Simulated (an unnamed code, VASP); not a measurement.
**Cross-check of Te2W between VASP and the unnamed code**

One calculation is typed for both programs; each brings its own data sets. How far apart do they land? The cell is taken from a series of runs on this material, whose earlier steps may have relaxed, scaled, displaced or heated it; both programs get it as it stands.

Program: the unnamed code. Level of theory: plane waves, with VASP 6.6.1 beside it; LDA. Results are calculated unless marked as measured.

## 1. The structure

The cell holds 3 atoms: 1 W and 2 Te. Its edges and angles: a = 3.380 Å, b = 3.380 Å, c = 30.424 Å, α = 90.0°, β = 90.0°, γ = 120.0°. Vacuum lies along c.

## 2. VASP: zone-centre phonons, LDA

Second derivatives magnify differences that forces hide, and they need a tight electronic threshold.

Lines of VASP's logs that name or quote its potential files are left out.

Contents of INCAR:

```
SYSTEM = Te2W
PREC = Accurate
ENCUT = 600
EDIFF = 1E-08
NELM = 120
ISMEAR = 1
SIGMA = 0.2
LREAL = .FALSE.
ALGO = Normal
GGA = CA
NBANDS = 15
LASPH = .TRUE.
LORBIT = 11
LWAVE = .FALSE.
LCHARG = .FALSE.
ISIF = 2
LDIPOL = .TRUE.
IDIPOL = 3
DIPOL = 0.5 0.5 0.329
LVHAR = .TRUE.
IBRION = 8
GGA_COMPAT = .FALSE.
NELMDL = -8
KPAR = 2
```

Contents of POSCAR:

```
Te2W
1.0
    3.3802419978      0.0000000000      0.0000000000
   -1.6901209989      2.9273754410      0.0000000000
    0.0000000000      0.0000000000     30.4240000000
W Te
1 2
Direct
    0.0000000000      0.0000000000      0.3286878780
    0.3333333333      0.6666666667      0.3902639623
    0.6666666667      0.3333333333      0.2671117937
```

Contents of KPOINTS:

```
Automatic mesh
0
Gamma
15 15 1
0 0 0
```

Potentials, in the order of the species: W and Te (LDA family, release 64).

Command:

```console
> mpirun -np 2 vasp_std
```

Numbers of over 12 decimals in the logs are rounded to 6 here.

Output:

```text
[banner, memory and clock lines left out]
running    2 mpi-ranks, on    1 nodes
 distrk:  each k-point on    1 cores,    2 groups
 distr:  one band on    1 cores,    1 groups

 POSCAR found type information on POSCAR W Te
 POSCAR found :  2 types and       3 ions
 LDA part: xc-table for (Slater(with rela. corr.)+CA(PZ))
 , standard interpolation
 POSCAR, INCAR and KPOINTS ok, starting setup
 FFT: planning ... GRIDC
 FFT: planning ... GRID_SOFT
 FFT: planning ... GRID
 WAVECAR not read
 entering main loop
       N       E                     dE             d eps       ncg     rms          rms(c)
DAV:   1     0.125960957683E+03    0.12596E+03   -0.58103E+03   810   0.933E+02
DAV:   2    -0.789534267190E+01   -0.13386E+03   -0.12601E+03  1414   0.146E+02
DAV:   3    -0.216971246116E+02   -0.13802E+02   -0.13608E+02  1132   0.574E+01
DAV:   4    -0.220938679986E+02   -0.39674E+00   -0.39508E+00  1088   0.127E+01
DAV:   5    -0.221072621331E+02   -0.13394E-01   -0.13393E-01  1299   0.224E+00
DAV:   6    -0.221074043969E+02   -0.14226E-03   -0.14226E-03  1113   0.199E-01
DAV:   7    -0.221074098305E+02   -0.54335E-05   -0.54335E-05  1318   0.354E-02
DAV:   8    -0.221074099372E+02   -0.10666E-06   -0.10682E-06  1174   0.369E-03    0.206E+01
DAV:   9    -0.215864032023E+02    0.52101E+00   -0.11987E+00  1013   0.616E+00    0.942E+00
DAV:  10    -0.214883979382E+02    0.98005E-01   -0.10489E+00  1006   0.613E+00    0.322E+00
DAV:  11    -0.213911930235E+02    0.97205E-01   -0.23345E-01   950   0.343E+00    0.101E+00
DAV:  12    -0.213902601001E+02    0.93292E-03   -0.52383E-02  1055   0.130E+00    0.685E-01
DAV:  13    -0.213886600211E+02    0.16001E-02   -0.64238E-03  1034   0.532E-01    0.187E-01
DAV:  14    -0.213887243371E+02   -0.64316E-04   -0.86738E-04  1027   0.189E-01    0.815E-02
[...]
DAV:  23    -0.213897545034E+02   -0.57003E-05   -0.30377E-07  1006   0.188E-03    0.243E-03
DAV:  24    -0.213897578935E+02   -0.33901E-05   -0.98127E-08  1027   0.139E-03    0.917E-04
DAV:  25    -0.213897590384E+02   -0.11449E-05   -0.22698E-08   890   0.846E-04    0.570E-04
DAV:  26    -0.213897602049E+02   -0.11665E-05   -0.34661E-08   930   0.833E-04    0.708E-04
DAV:  27    -0.213897606444E+02   -0.43950E-06   -0.55286E-09   796   0.352E-04    0.380E-04
DAV:  28    -0.213897607313E+02   -0.86891E-07    0.46164E-11   832   0.168E-04    0.208E-04
DAV:  29    -0.213897607926E+02   -0.61234E-07   -0.12544E-09   678   0.237E-04    0.894E-05
DAV:  30    -0.213897607983E+02   -0.57634E-08    0.59580E-10   734   0.123E-04
   1 F= -.21389761E+02 E0= -.21391866E+02  d E =0.631447E-02
 Linear response reoptimize wavefunctions to high precision
DAV:   1    -0.213897608138E+02   -0.15430E-07    0.66412E-10   694   0.485E-05
DAV:   2    -0.213897608137E+02    0.63665E-11    0.80811E-10   748   0.191E-05
 Linear response DOF=           4
 Linear response progress:
  Degree of freedom:   1/  4
       N       E                     dE             d eps       ncg     rms          rms(c)
RMM:   1    -0.118986084457E+00   -0.11899E+00   -0.96237E-02  3170   0.173E+00
RMM:   2    -0.116909361165E+00    0.20767E-02   -0.24474E-03  2947   0.255E-01    0.105E-01
RMM:   3    -0.116624892703E+00    0.28447E-03   -0.16631E-04  3090   0.699E-02    0.596E-02
RMM:   4    -0.116570280146E+00    0.54613E-04   -0.18380E-04  2998   0.774E-02    0.828E-03
RMM:   5    -0.116596243650E+00   -0.25964E-04   -0.22698E-06  3328   0.101E-02    0.289E-03
RMM:   6    -0.116603810754E+00   -0.75671E-05   -0.17886E-07  3381   0.240E-03    0.762E-04
RMM:   7    -0.116603195759E+00    0.61499E-06    0.30335E-08  3424   0.768E-04    0.450E-04
RMM:   8    -0.116601547866E+00    0.16479E-05    0.10272E-07  3479   0.306E-04    0.118E-04
RMM:   9    -0.116601254757E+00    0.29311E-06    0.27614E-08  3536   0.982E-05    0.357E-05
RMM:  10    -0.116601328296E+00   -0.73538E-07    0.31498E-08  3482   0.343E-05    0.884E-06
RMM:  11    -0.116601356300E+00   -0.28004E-07    0.75060E-09  3608   0.127E-05    0.248E-06
RMM:  12    -0.116601357462E+00   -0.11616E-08    0.57583E-09  3445   0.437E-06    0.960E-07
 first order change of Fermi-energy  -0.40695E-03
 force on displaced ion       1 direction 1 :  -9.603   0.000   0.000
 Linear response progress:
  Degree of freedom:   2/  4
       N       E                     dE             d eps       ncg     rms          rms(c)
RMM:   1    -0.181237252054E+00   -0.18124E+00   -0.15798E-01  1886   0.219E+00
RMM:   2    -0.155834637943E+00    0.25403E-01   -0.10519E-02  1369   0.576E-01    0.316E-01
RMM:   3    -0.151757762886E+00    0.40769E-02   -0.20986E-02  1423   0.466E-01    0.162E-01
RMM:   4    -0.149123601271E+00    0.26342E-02   -0.29348E-03  1278   0.201E-01    0.667E-02
RMM:   5    -0.149263617267E+00   -0.14002E-03   -0.21067E-04  1337   0.668E-02    0.407E-02
RMM:   6    -0.149438218621E+00   -0.17460E-03   -0.51077E-05  1354   0.345E-02    0.138E-02
RMM:   7    -0.149472358745E+00   -0.34140E-04   -0.23154E-06  1400   0.762E-03    0.315E-03
RMM:   8    -0.149506834595E+00   -0.34476E-04   -0.23928E-06  1402   0.529E-03    0.170E-03
RMM:   9    -0.149518749147E+00   -0.11915E-04   -0.45103E-07  1401   0.219E-03    0.135E-03
RMM:  10    -0.149535827715E+00   -0.17079E-04   -0.68972E-07  1353   0.257E-03    0.749E-04
RMM:  11    -0.149548861167E+00   -0.13033E-04   -0.32617E-07  1426   0.213E-03    0.367E-04
RMM:  12    -0.149554213002E+00   -0.53518E-05   -0.21964E-07  1517   0.189E-03    0.254E-04
RMM:  13    -0.149554730599E+00   -0.51760E-06    0.34420E-07  1487   0.505E-04    0.145E-04
RMM:  14    -0.149553118351E+00    0.16122E-05   -0.14618E-07  1511   0.809E-04    0.142E-04
[...]
RMM:  18    -0.149549740524E+00    0.37682E-06   -0.32548E-08  1499   0.576E-05    0.876E-06
RMM:  19    -0.149549687272E+00    0.53252E-07    0.37007E-08  1447   0.170E-05    0.381E-06
RMM:  20    -0.149549712910E+00   -0.25638E-07    0.24455E-09  1386   0.130E-05    0.147E-06
RMM:  21    -0.149549766656E+00   -0.53746E-07    0.12073E-08  1296   0.460E-06    0.206E-06
RMM:  22    -0.149549855421E+00   -0.88765E-07    0.15297E-09  1201   0.318E-06    0.834E-07
RMM:  23    -0.149549895661E+00   -0.40240E-07    0.22524E-09  1084   0.266E-06    0.478E-07
RMM:  24    -0.149549913244E+00   -0.17583E-07    0.53449E-11  1086   0.226E-06    0.154E-07
RMM:  25    -0.149549914868E+00   -0.16232E-08    0.83425E-10   900   0.175E-06    0.734E-08
 first order change of Fermi-energy   0.59178E-01
 force on displaced ion       1 direction 3 :  -0.000  -0.000 -15.093
 Linear response progress:
  Degree of freedom:   3/  4
       N       E                     dE             d eps       ncg     rms          rms(c)
RMM:   1    -0.369798617933E-01   -0.36980E-01    0.12399E-02  8040   0.102E+00
RMM:   2    -0.364036390897E-01    0.57622E-03   -0.13698E-03  5610   0.246E-01    0.675E-02
RMM:   3    -0.364045610755E-01   -0.92199E-06   -0.78021E-05  5654   0.533E-02    0.390E-02
RMM:   4    -0.364055409200E-01   -0.97984E-06   -0.15766E-05  5757   0.206E-02    0.131E-02
RMM:   5    -0.364051915593E-01    0.34936E-06   -0.21083E-06  6036   0.672E-03    0.235E-03
RMM:   6    -0.363964057015E-01    0.87859E-05   -0.66165E-08  5843   0.308E-03    0.521E-04
RMM:   7    -0.363962662969E-01    0.13940E-06   -0.19564E-08  6288   0.563E-04    0.434E-04
RMM:   8    -0.363961260886E-01    0.14021E-06    0.28246E-08  6176   0.185E-04    0.151E-04
RMM:   9    -0.363960661608E-01    0.59928E-07    0.40376E-08  6131   0.796E-05    0.378E-05
RMM:  10    -0.363960434854E-01    0.22675E-07    0.89003E-09  6395   0.255E-05    0.166E-05
RMM:  11    -0.363960338476E-01    0.96378E-08   -0.20445E-09  6207   0.897E-06    0.774E-06
 first order change of Fermi-energy   0.93648E-04
 force on displaced ion       2 direction 1 :  -5.706   0.000  -0.001
 Linear response progress:
  Degree of freedom:   4/  4
       N       E                     dE             d eps       ncg     rms          rms(c)
RMM:   1    -0.136214207642E+00   -0.13621E+00   -0.68030E-02  2350   0.178E+00
RMM:   2    -0.921331384527E-01    0.44081E-01   -0.11191E-02  1381   0.684E-01    0.306E-01
RMM:   3    -0.874882375420E-01    0.46449E-02   -0.27764E-02  1539   0.545E-01    0.258E-01
RMM:   4    -0.840525979435E-01    0.34356E-02   -0.28166E-03  1326   0.211E-01    0.128E-01
RMM:   5    -0.840730615514E-01   -0.20464E-04   -0.32248E-04  1354   0.792E-02    0.369E-02
RMM:   6    -0.841736444976E-01   -0.10058E-03   -0.25132E-05  1400   0.249E-02    0.187E-02
RMM:   7    -0.842160743086E-01   -0.42430E-04   -0.90267E-06  1391   0.132E-02    0.116E-02
RMM:   8    -0.842934449367E-01   -0.77371E-04   -0.42619E-06  1386   0.883E-03    0.337E-03
RMM:   9    -0.843105328074E-01   -0.17088E-04   -0.55964E-07  1415   0.328E-03    0.168E-03
RMM:  10    -0.843776206415E-01   -0.67088E-04   -0.27701E-06  1411   0.514E-03    0.122E-03
RMM:  11    -0.843855820822E-01   -0.79614E-05   -0.95036E-07  1434   0.165E-03    0.789E-04
RMM:  12    -0.844178610424E-01   -0.32279E-04   -0.22013E-06  1466   0.265E-03    0.311E-04
RMM:  13    -0.844180508980E-01   -0.18986E-06   -0.16494E-06  1471   0.693E-04    0.230E-04
RMM:  14    -0.844201438926E-01   -0.20930E-05   -0.14051E-06  1537   0.153E-03    0.196E-04
[...]
RMM:  19    -0.844155807567E-01    0.14480E-06   -0.13819E-08  1454   0.352E-05    0.103E-05
RMM:  20    -0.844155347309E-01    0.46026E-07    0.37533E-08  1427   0.187E-05    0.601E-06
RMM:  21    -0.844155921764E-01   -0.57445E-07    0.21105E-09  1360   0.973E-06    0.415E-06
RMM:  22    -0.844157007842E-01   -0.10861E-06    0.32382E-09  1350   0.649E-06    0.233E-06
RMM:  23    -0.844157899757E-01   -0.89192E-07    0.10072E-08  1279   0.337E-06    0.217E-06
RMM:  24    -0.844158970609E-01   -0.10709E-06    0.74851E-10  1240   0.329E-06    0.136E-06
RMM:  25    -0.844159160874E-01   -0.19027E-07    0.19101E-09  1147   0.289E-06    0.358E-07
RMM:  26    -0.844159249227E-01   -0.88353E-08    0.21144E-09  1049   0.220E-06    0.326E-07
 first order change of Fermi-energy  -0.28035E+00
 force on displaced ion       2 direction 3 :  -0.000  -0.000 -13.438
 Linear response finished
```

OUTCAR, selected parts (step 2):

```text
ion  position               nearest neighbor table
   1  0.000  0.000  0.329-   3 2.71   2 2.71   3 2.71   2 2.71   3 2.71   2 2.71
   2  0.333  0.667  0.390-   1 2.71   1 2.71   1 2.71
   3  0.667  0.333  0.267-   1 2.71   1 2.71   1 2.71

  LATTYP: Found a hexagonal cell.
 ALAT       =     3.3802419978
 C/A-ratio  =     9.0005390205

 Subroutine GETGRP returns: Found 12 space group operations
 (whereof  6 operations were pure point group operations)

The static configuration has the point symmetry C_3v.
 The point group associated with its full space group is D_3d.

 Found     27 irreducible k-points:

   k-points           NKPTS =     27   k-points in BZ     NKDIM =     27   number of bands    NBANDS=     15

   dimension x,y,z NGX =    28 NGY =   28 NGZ =  250
   dimension x,y,z NGXF=    56 NGYF=   56 NGZF=  500

   ENCUT  =  600.0 eV  44.10 Ry    6.64 a.u.   6.75  6.75 60.76*2*pi/ulx,y,z

   NELECT =      18.0000    total number of electrons

 k-points in reciprocal lattice and weights: Automatic mesh
   0.00000000  0.00000000  0.00000000       0.004
   0.06666667 -0.00000000  0.00000000       0.027
   0.13333333 -0.00000000  0.00000000       0.027
   0.20000000  0.00000000  0.00000000       0.027
   0.26666667 -0.00000000  0.00000000       0.027
   0.33333333 -0.00000000  0.00000000       0.027
   0.40000000 -0.00000000  0.00000000       0.027
   0.46666667  0.00000000  0.00000000       0.027
   0.06666667  0.06666667  0.00000000       0.027
[...]
0.33333333  0.26666667  0.00000000       0.053
   0.33333333  0.33333333  0.00000000       0.009

 dipolmoment           0.000000      0.000000      0.000000 electrons x Angstroem

 average (electrostatic) potential at core
       1 -47.6761       2 -96.9291       3 -96.9291

  Total        0.6037270      0.6037270     -0.0378191      0.0000000      0.0000000     -0.0000000
  in kB        3.2129848      3.2129848     -0.2012699      0.0000000      0.0000000     -0.0000000
  external PRESSURE =       2.0748999 kB  Pullay stress =       0.0000000 kB

  energy-cutoff  :      600.00
  volume of cell :      301.05
      direct lattice vectors                 reciprocal lattice vectors
     3.380241998  0.000000000  0.000000000     0.295836807  0.170801460  0.000000000
    -1.690120999  2.927375441  0.000000000     0.000000000  0.341602920  0.000000000
     0.000000000  0.000000000 30.424000000     0.000000000  0.000000000  0.032868788

 POSITION                                       TOTAL-FORCE (eV/Angst)
 -----------------------------------------------------------------------------------
      0.00000      0.00000     10.00000         0.000000     -0.000000      0.000000
     -0.00000      1.95158     11.87339        -0.000000      0.000000     -0.008606
      1.69012      0.97579      8.12661         0.000000     -0.000000      0.008606
 -----------------------------------------------------------------------------------
    total drift:                               -0.000000      0.000000      0.000007

 Eigenvectors and eigenvalues of the dynamical matrix
 ----------------------------------------------------

   1 f  =    6.714345 THz    42.187472 2PiTHz  223.966433 cm-1    27.768286 meV
             X         Y         Z           dx          dy          dz
      0.000000  0.000000 10.000000     0.000000    0.000000   -0.673831
     -0.000000  1.951584 11.873391    -0.000000   -0.000000    0.522471
      1.690121  0.975792  8.126609    -0.000000    0.000000    0.522471

   2 f  =    5.215684 THz    32.771111 2PiTHz  173.976503 cm-1    21.570328 meV
             X         Y         Z           dx          dy          dz
      0.000000  0.000000 10.000000     0.000000   -0.000000   -0.000000
     -0.000000  1.951584 11.873391    -0.000000    0.000000    0.707107
      1.690121  0.975792  8.126609    -0.000000    0.000000   -0.707107

   3 f  =    4.686442 THz    29.445785 2PiTHz  156.322886 cm-1    19.381559 meV
             X         Y         Z           dx          dy          dz
      0.000000  0.000000 10.000000    -0.762384   -0.000001   -0.000000
     -0.000000  1.951584 11.873391     0.457587    0.000001    0.000000
      1.690121  0.975792  8.126609     0.457587    0.000001   -0.000000

   4 f  =    4.686442 THz    29.445785 2PiTHz  156.322886 cm-1    19.381559 meV
             X         Y         Z           dx          dy          dz
      0.000000  0.000000 10.000000    -0.000001    0.762384    0.000000
     -0.000000  1.951584 11.873391     0.000001   -0.457587    0.000000
      1.690121  0.975792  8.126609     0.000001   -0.457587   -0.000000

   5 f  =    3.558398 THz    22.358076 2PiTHz  118.695394 cm-1    14.716347 meV
             X         Y         Z           dx          dy          dz
      0.000000  0.000000 10.000000    -0.000000    0.000000   -0.000000
     -0.000000  1.951584 11.873391    -0.707107   -0.000004    0.000000
      1.690121  0.975792  8.126609     0.707107    0.000004   -0.000000

   6 f  =    3.558398 THz    22.358076 2PiTHz  118.695394 cm-1    14.716347 meV
             X         Y         Z           dx          dy          dz
      0.000000  0.000000 10.000000    -0.000000   -0.000000   -0.000000
     -0.000000  1.951584 11.873391    -0.000004    0.707107    0.000000
      1.690121  0.975792  8.126609     0.000004   -0.707107   -0.000000

   7 f/i=    0.000125 THz     0.000783 2PiTHz    0.004157 cm-1     0.000515 meV
             X         Y         Z           dx          dy          dz
      0.000000  0.000000 10.000000     0.148719   -0.629805   -0.000000
     -0.000000  1.951584 11.873391     0.123890   -0.524658   -0.000000
      1.690121  0.975792  8.126609     0.123890   -0.524658   -0.000000

   8 f/i=    0.000125 THz     0.000783 2PiTHz    0.004157 cm-1     0.000515 meV
             X         Y         Z           dx          dy          dz
      0.000000  0.000000 10.000000    -0.629805   -0.148719    0.000000
     -0.000000  1.951584 11.873391    -0.524658   -0.123890    0.000000
      1.690121  0.975792  8.126609    -0.524658   -0.123890    0.000000

   9 f/i=    0.861659 THz     5.413963 2PiTHz   28.741852 cm-1     3.563534 meV
             X         Y         Z           dx          dy          dz
      0.000000  0.000000 10.000000     0.000000   -0.000000    0.738885
     -0.000000  1.951584 11.873391     0.000000   -0.000000    0.476471
      1.690121  0.975792  8.126609     0.000000   -0.000000    0.476471

 ELASTIC MODULI CONTR FROM IONIC RELAXATION (kBar)
 Direction    XX          YY          ZZ          XY          YZ          ZX
 --------------------------------------------------------------------------------
 XX        -122.0827    -64.6008   -221.6558      0.0000     81.9060     -0.0000
 YY         -64.6008   -122.0827   -221.6558     -0.0000    -81.9060      0.0000
 ZZ        -221.6558   -221.6558   -526.3591      0.0000     -0.0000     -0.0000
 XY           0.0000     -0.0000      0.0000    -28.7409     -0.0000     77.3024
 YZ          81.9060    -81.9060     -0.0000     -0.0000   -233.4159      0.0000
 ZX          -0.0000      0.0000     -0.0000     77.3024      0.0000   -207.9145
 --------------------------------------------------------------------------------

 vacuum level on the upper side and lower side of the slab         2.987         2.987
```

This run has no spin polarisation, so a moment on W, if there is one, isn't seen. Energies printed during the response cycles are not total energies of the cell. The data set W keeps the semicore shell frozen, which is cheaper and a little less accurate.

## Going back: the dipole correction in a response run

The input of VASP's phonon run in step 2 combines linear response (IBRION = 8) with the dipole correction (LDIPOL). VASP doesn't warn of that, but in this version the combination can spoil the modes that move atoms along the normal. The modes show it: a free slab can be moved in any direction at no cost, so three of them must be zero, yet only two lie within 10 cm⁻¹ of zero.

The rerun leaves the dipole correction out. Changes to INCAR:

```diff
-LDIPOL = .TRUE.
-IDIPOL = 3
-DIPOL = 0.5 0.5 0.329
-LVHAR = .TRUE.
-KPAR = 2
+KPAR = 8
```

KPAR shares the k points among the ranks. The runs side by side:

| run | LDIPOL |
| --- | --- |
| first run | on |
| rerun | off |
| finite displacements | on |

The modes in cm⁻¹, with imaginary ones negative and each column sorted, so that a row need not be the same vibration throughout:

| no. | first run | rerun | finite displacements |
| --- | --- | --- | --- |
| 1 | -28.7 | 0.0 | 0.0 |
| 2 | 0.0 | 0.0 | 0.0 |
| 3 | 0.0 | 0.0 | 0.0 |
| 4 | 118.7 | 118.7 | 118.7 |
| 5 | 118.7 | 118.7 | 118.7 |
| 6 | 156.3 | 156.3 | 156.3 |
| 7 | 156.3 | 156.3 | 156.3 |
| 8 | 174.0 | 173.9 | 173.9 |
| 9 | 224.0 | 217.0 | 217.0 |

Finite displacements (IBRION = 6) are an independent check, and do work with the dipole correction. Row by row, the rerun and that check differ by at most 0.1 cm⁻¹. The first run was on 2 MPI ranks of Intel Xeon Platinum 8259CL at 2.50GHz (Skylake/Cascade Lake), shared host. The new runs used another build of VASP 6.6.1, on 8 MPI ranks of AMD EPYC (Zen 3) in a virtual machine, shared host.

Row by row, the first run and the rerun differ most at no. 1 (-28.7 against 0.0 cm⁻¹) and no. 9 (224.0 against 217.0 cm⁻¹). These values supersede the first ones. Other numbers and conclusions above still rest on the first settings, and may be off too.

[end of part 1 of 2]

[Lines on the potential files, build, host, timing and source positions are cut from VASP's logs without a mark.]

[Logs are printed without paths, hosts, clocks, repeated set-up lines and the standing remarks that a program may print on its own settings, such as how far it seeks lower states.]

[Hosts, paths, dates, database ids (printed as entryN), source tags and the programs' standing remarks are cut or masked in the printed files.]

[VASP runs that did not converge can be left out without a line of their own.]
